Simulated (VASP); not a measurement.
Set up this calculation in VASP 6.6.1, as the native input.

| Property | Result |
| --- | --- |
| Task | relaxation of cell and atoms |
| Functional | PBE |
| Potentials or basis | VASP PAW PBE potentials, release 64 (Ga_d, Sb) |
| Cutoff | 520 eV |
| k mesh | 5 × 3 × 5 |
| Occupations | gaussian, width 0.15 eV |
| Spin | no spin polarisation |
| Further INCAR settings | PREC = Normal; LREAL = Auto; ALGO = Fast; EDIFF = 1e-05; ISYM = 0; IBRION = 2; EDIFFG = -0.03; NSW = 110; ISIF = 3 |

The structure of Ga3Sb lies in POSCAR:

```
Ga3Sb
1.0
    4.2241529400      0.0513528200      0.0744865600
    0.1027056500      8.6056251200     -0.0165780600
    0.0838733900     -0.0093336200      4.7031661000
Ga Sb
6 2
Direct
    0.9935324100      0.2610449600      0.5185903900
    0.0155399500      0.7731349200      0.4745919300
    0.6035481900      0.0034072100      0.5291949400
    0.4460689400      0.5277508700      0.5093285400
    0.9847868100      0.0236605100      0.0526705800
    0.9771090400      0.4958294200      0.0357286700
    0.5498082500      0.2194067900      0.9937899600
    0.4969281100      0.7271313900      0.9488839600
```

The cell was built by a generator and needn't be a form met in nature.

The input as run:

INCAR

```
ALGO = Fast ; EDIFF = 1E-5
EDIFFG = -0.03 ; ENCUT = 520
GGA = PE ; IBRION = 2
ISIF = 3 ; ISMEAR = 0
ISYM = 0 ; KPAR = 4
LASPH = True ; LCHARG = False
LREAL = Auto ; LWAVE = False
NELM = 80 ; NSW = 110
PREC = Normal ; SIGMA = 0.15
```

KPOINTS

```
k-points
0
Gamma
  5 3 5
```

Potentials or basis: VASP PAW PBE potentials, release 64 (Ga_d, Sb).

Launch:

```bash
$ cat potpaw_PBE.64/Ga_d/POTCAR potpaw_PBE.64/Sb/POTCAR > POTCAR
$ mpirun -np 4 vasp_std > vasp.out
```

Results of the run:

```json
{
 "Relaxed volume": "22.08 Å³/atom",
 "Relaxed cell": "a = 4.162 Å, b = 8.704 Å, c = 4.881 Å, α = 89.93°, β = 87.61°, γ = 90.14°",
 "Space group after relaxing (to 0.05 Å)": "P1 (No. 1)",
 "Energy gained by relaxing": "104.5 meV/atom",
 "Ionic steps": "46",
 "Pressure after relaxing": "-0.1 GPa",
 "Largest force after relaxing": "0.026 eV/Å",
 "Band gap on the k mesh": "none (metal or under the smearing width)"
}
```

Run time: 19 min on 4 MPI ranks on Intel(R) Xeon(R) Platinum 8259CL CPU @ 2.50GHz (Skylake/Cascade Lake), on a shared host, peak memory 0.33 GiB a rank.

Checking the settings:

The output of the VASP run above holds a warning:

```
You have a (more or less) 'small supercell' and for smaller cells
it is recommended to use the reciprocal-space projection scheme!
The real-space optimization is not efficient for small cells and it
is also less accurate ...
Therefore, set LREAL=.FALSE. in the INCAR file.
```

LREAL = Auto evaluates the projectors on a real-space grid. That approximation is meant to save time in large cells, and LREAL = .FALSE. avoids its error.

So the calculation was run again with this line in the INCAR, and nothing else changed:

```
LREAL = .FALSE.
```

The warning no longer appears.

|  | first run | second run |
| --- | --- | --- |
| relaxed volume per atom (Å³) | 22.08 | 22.03 |
| relaxed length of the first cell vector (Å) | 4.162 | 4.183 |
| relaxed length of the second cell vector (Å) | 8.704 | 8.707 |
| relaxed length of the third cell vector (Å) | 4.881 | 4.842 |

The relaxed cell differs a little between the runs, which may also reflect where each relaxation stopped.

Both runs used VASP 6.6.1, the later one in a build with local bug fixes that don't change this comparison. The second took 37 min on one core of an Intel Xeon 6975P-C, on a shared host.
